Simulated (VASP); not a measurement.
# MgO (P6_3mc) in VASP: settings compared

The runs below take MgO through single point, with PBEsol, BLYP, LDA.

Everything below comes from runs of VASP 6.6.1. Logs are shortened: lines on timing, memory, paths and dates and some standing lists are left out, and cuts for length are marked.

### Step 1. The cell of the first run

The structure is hexagonal, space group P6_3mc (No. 186). Conventional cell: a = 3.308 Å, b = 3.308 Å, c = 4.983 Å, α = 90.00°, β = 90.00°, γ = 120.00°. Mg (site symmetry 3m) has 4 O at 1.97 to 1.99 Å within 2.6 Å. O (site symmetry 3m) has 4 Mg at 1.97 to 1.99 Å within 2.6 Å.

### Step 2. Single point, PBEsol

Contents of INCAR:

```
PREC = Accurate ; ENCUT = 520
EDIFF = 1E-6 ; ISMEAR = 0
SIGMA = 0.01 ; LREAL = False
LASPH = True ; NELM = 80
ALGO = Normal ; ISIF = 2
LWAVE = False ; LCHARG = False
GGA = PS ; NBANDS = 16
```

Contents of KPOINTS:

```
Automatic mesh
0
Gamma
  6 6 4
```

Contents of POSCAR:

```
MgO
1.0
    3.3077900000      0.0000000000      0.0000000000
   -1.6538900000      2.8646300000      0.0000000000
    0.0000000000      0.0000000000      4.9828800000
Mg O
2 2
Direct
    0.3333333333      0.6666666667      0.0021600000
    0.6666666667      0.3333333333      0.5021600000
    0.3333333333      0.6666666667      0.4024400000
    0.6666666667      0.3333333333      0.9024400000
```

Potentials or basis: VASP PAW PBE potentials, release 64 (Mg, O).

Command:

```console
cat potpaw_PBE.64/Mg/POTCAR potpaw_PBE.64/O/POTCAR > POTCAR
mpirun -np 1 vasp_std > vasp.out
```

OUTCAR:

```text
PREC = Accurate
   ENCUT = 520
   EDIFF = 1E-6
   ISMEAR = 0
   LREAL = False
   LASPH = True
   NELM = 80
   ISIF = 2
   GGA = PS

 ion  position               nearest neighbor table
   1  0.333  0.667  0.002-   4 1.97   4 1.97   4 1.97   3 1.99   2 3.14   2 3.14   2 3.14   2 3.14
                             2 3.14   2 3.14
   2  0.667  0.333  0.502-   3 1.97   3 1.97   3 1.97   4 1.99   1 3.14   1 3.14   1 3.14   1 3.14
                             1 3.14   1 3.14
   3  0.333  0.667  0.402-   2 1.97   2 1.97   2 1.97   1 1.99
   4  0.667  0.333  0.902-   1 1.97   1 1.97   1 1.97   2 1.99

  LATTYP: Found a hexagonal cell.
 ALAT       =     3.3077900000
 C/A-ratio  =     1.5064076014

  Lattice vectors:

 A1 = (   3.3077900000,   0.0000000000,   0.0000000000)
 A2 = (  -1.6538900000,   2.8646300000,   0.0000000000)
 A3 = (   0.0000000000,   0.0000000000,   4.9828800000)

Analysis of symmetry for initial positions (statically):
=====================================================================
 Subroutine PRICEL returns:
 Original cell was already a primitive cell.

 Routine SETGRP: Setting up the symmetry group for a
 hexagonal supercell.

 Subroutine GETGRP returns: Found 12 space group operations
 (whereof  6 operations were pure point group operations)
 out of a pool of 24 trial point group operations.

The static configuration has the point symmetry C_3v.
 The point group associated with its full space group is C_6v.

Analysis of symmetry for dynamics (positions and initial velocities):
=====================================================================
 Subroutine PRICEL returns:
 Original cell was already a primitive cell.

 Routine SETGRP: Setting up the symmetry group for a
 hexagonal supercell.

 Subroutine GETGRP returns: Found 12 space group operations
 (whereof  6 operations were pure point group operations)
 out of a pool of 24 trial point group operations.

The dynamic configuration has the point symmetry C_3v.
 The point group associated with its full space group is C_6v.

 Subroutine INISYM returns: Found 12 space group operations
 (whereof  6 operations are pure point group operations),
 and found     1 'primitive' translations

----------------------------------------------------------------------------------------

                                     Primitive cell

  volume of cell :      47.2158

  direct lattice vectors                    reciprocal lattice vectors
     3.307790000  0.000000000  0.000000000     0.302316653  0.174542083  0.000000000
    -1.653890000  2.864630000  0.000000000     0.000000000  0.349085222  0.000000000
     0.000000000  0.000000000  4.982880000     0.000000000  0.000000000  0.200687153

  length of vectors
     3.307790000  3.307787352  4.982880000     0.349084943  0.349085222  0.200687153

  position of ions in fractional coordinates (direct lattice)
     0.333333333  0.666666667  0.002160000
     0.666666667  0.333333333  0.502160000
     0.333333333  0.666666667  0.402440000
     0.666666667  0.333333333  0.902440000

  ion indices of the primitive-cell ions
   primitive index   ion index
                 1           1
                 2           2
                 3           3
                 4           4

----------------------------------------------------------------------------------------

 KPOINTS: Automatic mesh

Automatic generation of k-mesh.
 Grid dimensions read from file:
 generate k-points for:    6    6    4

 Generating k-lattice:

  Cartesian coordinates                     Fractional coordinates (reciprocal lattice)
     0.050386109  0.029090347  0.000000000     0.166666667  0.000000000  0.000000000
     0.000000000  0.058180870  0.000000000     0.000000000  0.166666667  0.000000000
     0.000000000  0.000000000  0.050171788     0.000000000  0.000000000  0.250000000

  Length of vectors
     0.058180824  0.058180870  0.050171788

  Shift w.r.t. Gamma in fractional coordinates (k-lattice)
     0.000000000  0.000000000  0.000000000

 Subroutine IBZKPT returns following result:
 ===========================================

 Found     21 irreducible k-points:

 Following reciprocal coordinates:
            Coordinates               Weight
  0.000000  0.000000  0.000000      1.000000
  0.166667  0.000000  0.000000      6.000000
  0.333333  0.000000  0.000000      6.000000
  0.500000  0.000000  0.000000      3.000000
  0.166667  0.166667  0.000000      6.000000
  0.333333  0.166667  0.000000     12.000000
[... 13 lines left out ...]
  0.333333  0.166667  0.500000     12.000000
  0.333333  0.333333  0.500000      2.000000
   k-points           NKPTS =     21   k-points in BZ     NKDIM =     21   number of bands    NBANDS=     16
   number of dos      NEDOS =    301   number of ions     NIONS =      4
   total plane-waves  NPLWV =  31360
   dimension x,y,z NGX =    28 NGY =   28 NGZ =   40
   dimension x,y,z NGXF=    56 NGYF=   56 NGZF=   80
   ions per type =               2   2
   NGX,Y,Z   is equivalent  to a cutoff of  14.07, 14.07, 13.35 a.u.
   NGXF,Y,Z  is equivalent  to a cutoff of  28.14, 28.15, 26.69 a.u.
 SYSTEM =  unknown system
   PREC   = accura    normal or accurate (medium, high low for compatibility)
   ISTART =      0    job   : 0-new  1-cont  2-samecut
   ICHARG =      2    charge: 1-file 2-atom 10-const
   ISPIN  =      1    spin polarized calculation?
   LNONCOLLINEAR =      F non collinear calculations
   LSORBIT =      F    spin-orbit coupling
   LASPH  =      T    aspherical Exc in radial PAW
   ENCUT  =  520.0 eV  38.22 Ry    6.18 a.u.   6.15  6.15  9.26*2*pi/ulx,y,z
   NELM   =     80;   NELMIN=  2; NELMDL= -5     # of ELM steps
   EDIFF  = 0.1E-05   stopping-criterion for ELM
   LREAL  =      F    real-space projection
   EDIFFG = 0.1E-04   stopping-criterion for IOM
   NSW    =      0    number of steps for IOM
   IBRION =     -1    ionic relax: 0-MD 1-quasi-New 2-CG
   NFREE  =      0    steps in history (QN), initial steepest desc. (CG)
   ISIF   =      2    stress and relaxation
   ISYM   =      2    0-nonsym 1-usesym 2-fastsym
   POTIM  = 0.5000    time-step for ionic-motion
   TEBEG  =    0.0;   TEEND  =   0.0 temperature during run
   PSTRESS=    0.0 pullay stress
   NELECT =      16.0000    total number of electrons
   NUPDOWN=      -1.0000    fix difference up-down
   EMIN   =  10.00;   EMAX   =-10.00  energy-range for DOS
   EFERMI =   0.00;   METHOD = LEGACY
   ISMEAR =     0;   SIGMA  =   0.01  broadening in eV -4-tet -1-fermi 0-gaus
   EFERMI_NEDOS =   21; number of points for ismear=-14 and -15
   IALGO  =     38    algorithm
   IMIX   =      4    mixing-type and parameters
     AMIX     =   0.40;   BMIX     =  1.00
     AMIX_MAG =   1.60;   BMIX_MAG =  1.00
  volume/ion in A,a.u.               =      11.80        79.66
  Fermi-wavevector in a.u.,A,eV,Ry     =   1.141351  2.156840 17.724064  1.302682
  Thomas-Fermi vector in A             =   2.278051
   LORBIT       =      0    0 simple, 1 ext, 2 COOP (PROOUT), +10 PAW based schemes
   GGA     = PS    functional components
   LHFCALC =     F    Hartree Fock is set to
   AEXX    =    0.0000 exact exchange contribution
   IVDW    =     0    specifies the selected vdW correction
   LEPSILON=     F    determine dielectric tensor
   LRPA    =     F    only Hartree local field effects (RPA)
 non-spin polarized calculation
 Gauss-broadening in eV      SIGMA  =   0.01
  energy-cutoff  :      520.00
  volume of cell :       47.22
 maximum number of plane-waves:      1303
 NGX is ok and might be reduce to    28
   NGX = 13   NGY = 13   NGZ = 19

 number of electron      15.9999999 magnetization

 Free energy of the ion-electron system (eV)
  ---------------------------------------------------
  ext. energy  EPLUGINS =         0.00000000
  ---------------------------------------------------
  free energy    TOTEN  =       -24.55000243 eV

  energy without entropy =      -24.55000243  energy(sigma->0) =      -24.55000243

 E-fermi :   1.1306     XC(G=0):  -9.9794

 val. band max:        1.0328061287   @ k =   0.0000   0.0000   0.0000
 cond. band min:       4.3766812384   @ k =   0.0000   0.0000   0.0000
 fundamental gap:      3.3438751098
 Fermi energy:         1.1305934105

 k-point     1 :       0.0000    0.0000    0.0000
  band No.  band energies     occupation
      1     -15.1654      2.00000
      2     -14.3340      2.00000
      3      -2.3038      2.00000
      4       0.2373      2.00000
      5       0.2373      2.00000
      6       0.5827      2.00000
[... 8 lines left out ...]
     15      17.3636      0.00000
     16      17.3637      0.00000

 k-point     2 :       0.1667    0.0000    0.0000
  band No.  band energies     occupation
      1     -15.0286      2.00000
      2     -14.2915      2.00000
      3      -2.0373      2.00000
      4      -0.4471      2.00000
      5      -0.0744      2.00000
      6       0.0720      2.00000
[... 8 lines left out ...]
     15      16.4738      0.00000
     16      16.7265      0.00000

 k-point     3 :       0.3333    0.0000    0.0000
  band No.  band energies     occupation
      1     -14.7144      2.00000
      2     -14.2346      2.00000
      3      -1.6504      2.00000
      4      -1.3383      2.00000
      5      -0.8459      2.00000
      6      -0.1873      2.00000
[... 8 lines left out ...]
     15      15.3363      0.00000
     16      16.4878      0.00000

 k-point     4 :       0.5000    0.0000    0.0000
  band No.  band energies     occupation
      1     -14.5048      2.00000
      2     -14.2511      2.00000
      3      -2.1302      2.00000
      4      -1.1950      2.00000
      5      -0.7542      2.00000
      6      -0.2997      2.00000
[... 8 lines left out ...]
     15      15.0335      0.00000
     16      16.8465      0.00000

 k-point     5 :       0.1667    0.1667    0.0000
  band No.  band energies     occupation
      1     -14.8017      2.00000
      2     -14.2423      2.00000
      3      -1.5614      2.00000
      4      -1.2095      2.00000
      5      -0.7873      2.00000
      6      -0.0469      2.00000
[... 8 lines left out ...]
     15      15.3490      0.00000
     16      16.7406      0.00000

 k-point     6 :       0.3333    0.1667    0.0000
  band No.  band energies     occupation
      1     -14.5146      2.00000
      2     -14.2436      2.00000
      3      -1.8858      2.00000
      4      -1.0905      2.00000
      5      -0.7902      2.00000
      6      -0.5143      2.00000
[... 8 lines left out ...]
     15      14.8390      0.00000
     16      16.8295      0.00000
[... 210 lines left out ...]
 k-point    18 :       0.5000    0.0000    0.5000
  band No.  band energies     occupation
      1     -14.3692      2.00000
      2     -14.3692      2.00000
      3      -2.1644      2.00000
      4      -2.1644      2.00000
      5       0.0796      2.00000
      6       0.0796      2.00000
[... 8 lines left out ...]
     15      15.9901      0.00000
     16      15.9901      0.00000

 k-point    19 :       0.1667    0.1667    0.5000
  band No.  band energies     occupation
      1     -14.5235      2.00000
      2     -14.5235      2.00000
      3      -1.6257      2.00000
      4      -1.6257      2.00000
      5      -0.0606      2.00000
      6      -0.0606      2.00000
[... 8 lines left out ...]
     15      16.0654      0.00000
     16      16.0654      0.00000

 k-point    20 :       0.3333    0.1667    0.5000
  band No.  band energies     occupation
      1     -14.3707      2.00000
      2     -14.3707      2.00000
      3      -1.9351      2.00000
      4      -1.9351      2.00000
      5      -0.4669      2.00000
      6      -0.4669      2.00000
[... 8 lines left out ...]
     15      16.3510      0.00000
     16      16.3510      0.00000

 k-point    21 :       0.3333    0.3333    0.5000
  band No.  band energies     occupation
      1     -14.3199      2.00000
      2     -14.3199      2.00000
      3      -1.6452      2.00000
      4      -1.6452      2.00000
      5      -1.1267      2.00000
      6      -1.1267      2.00000
[... 8 lines left out ...]
     15      16.8200      0.00000
     16      16.8200      0.00000

------------------------ aborting loop because EDIFF is reached ----------------------------------------

  FORCE on cell =-STRESS in cart. coord.  units (eV):
  Direction    XX          YY          ZZ          XY          YZ          ZX
  --------------------------------------------------------------------------------------
  -------------------------------------------------------------------------------------
  Total        0.0132512      0.0132512      0.0274560      0.0000000      0.0000000      0.0000000
  in kB        0.4496538      0.4496537      0.9316681      0.0000008      0.0000000      0.0000000
  external PRESSURE =       0.6103252 kB  Pullay stress =       0.0000000 kB

 VOLUME and BASIS-vectors are now :
 -----------------------------------------------------------------------------
  energy-cutoff  :      520.00
  volume of cell :       47.22
      direct lattice vectors                 reciprocal lattice vectors
     3.307790000  0.000000000  0.000000000     0.302316653  0.174542083  0.000000000
    -1.653890000  2.864630000  0.000000000     0.000000000  0.349085222  0.000000000
     0.000000000  0.000000000  4.982880000     0.000000000  0.000000000  0.200687153

 POSITION                                       TOTAL-FORCE (eV/Angst)
 -----------------------------------------------------------------------------------
      0.00000      1.90975      0.01076         0.000000      0.000000      0.009268
      1.65390      0.95488      2.50220        -0.000000      0.000000      0.009268
      0.00000      1.90975      2.00531         0.000000     -0.000000     -0.009268
      1.65390      0.95488      4.49675        -0.000000      0.000000     -0.009268
 -----------------------------------------------------------------------------------
    total drift:                               -0.000000     -0.000000      0.001728

  FREE ENERGIE OF THE ION-ELECTRON SYSTEM (eV)
  ---------------------------------------------------
  free  energy   TOTEN  =       -24.5500024254 eV

  energy  without entropy=      -24.5500024254  energy(sigma->0) =      -24.55000243
```

Run time: 7.2 s. Hardware: 1 thread of Intel Xeon 6975P-C (Granite Rapids), shared host; peak memory 0.17 GiB.

Results:

| Item | Value |
| --- | --- |
| Free energy | -24.5500 eV |
| Pressure | 0.1 GPa |
| Largest force | 0.009 eV/Å |
| Band gap on the k mesh | 3.34 eV, direct |

Forces in eV/Å, atoms in the order of the input:
```
Mg   0.000  0.000  0.009
Mg   0.000  0.000  0.009
O    0.000  0.000 -0.009
O    0.000  0.000 -0.009
```

Levels at points of the mesh, in eV from the valence-band top:
| k point | band 5 | band 6 | band 7 | band 8 | band 9 | band 10 | band 11 | band 12 |
| --- | --- | --- | --- | --- | --- | --- | --- | --- |
| (0.00, 0.00, 0.00) | -0.80 | -0.45 | -0.45 | 0.00 | 3.34 | 8.40 | 10.22 | 13.95 |
| (0.50, 0.00, 0.00) | -1.79 | -1.33 | -0.85 | -0.52 | 7.61 | 7.94 | 9.09 | 10.63 |
| (0.00, 0.00, 0.50) | -0.63 | -0.63 | -0.63 | -0.63 | 5.88 | 5.88 | 13.09 | 13.09 |
| (0.50, 0.00, 0.50) | -0.95 | -0.95 | -0.73 | -0.73 | 7.21 | 7.21 | 10.69 | 10.69 |

Caveat: the PAW data sets were made with another functional, which shifts forces and pressure a little.

[end of part 1 of 2]
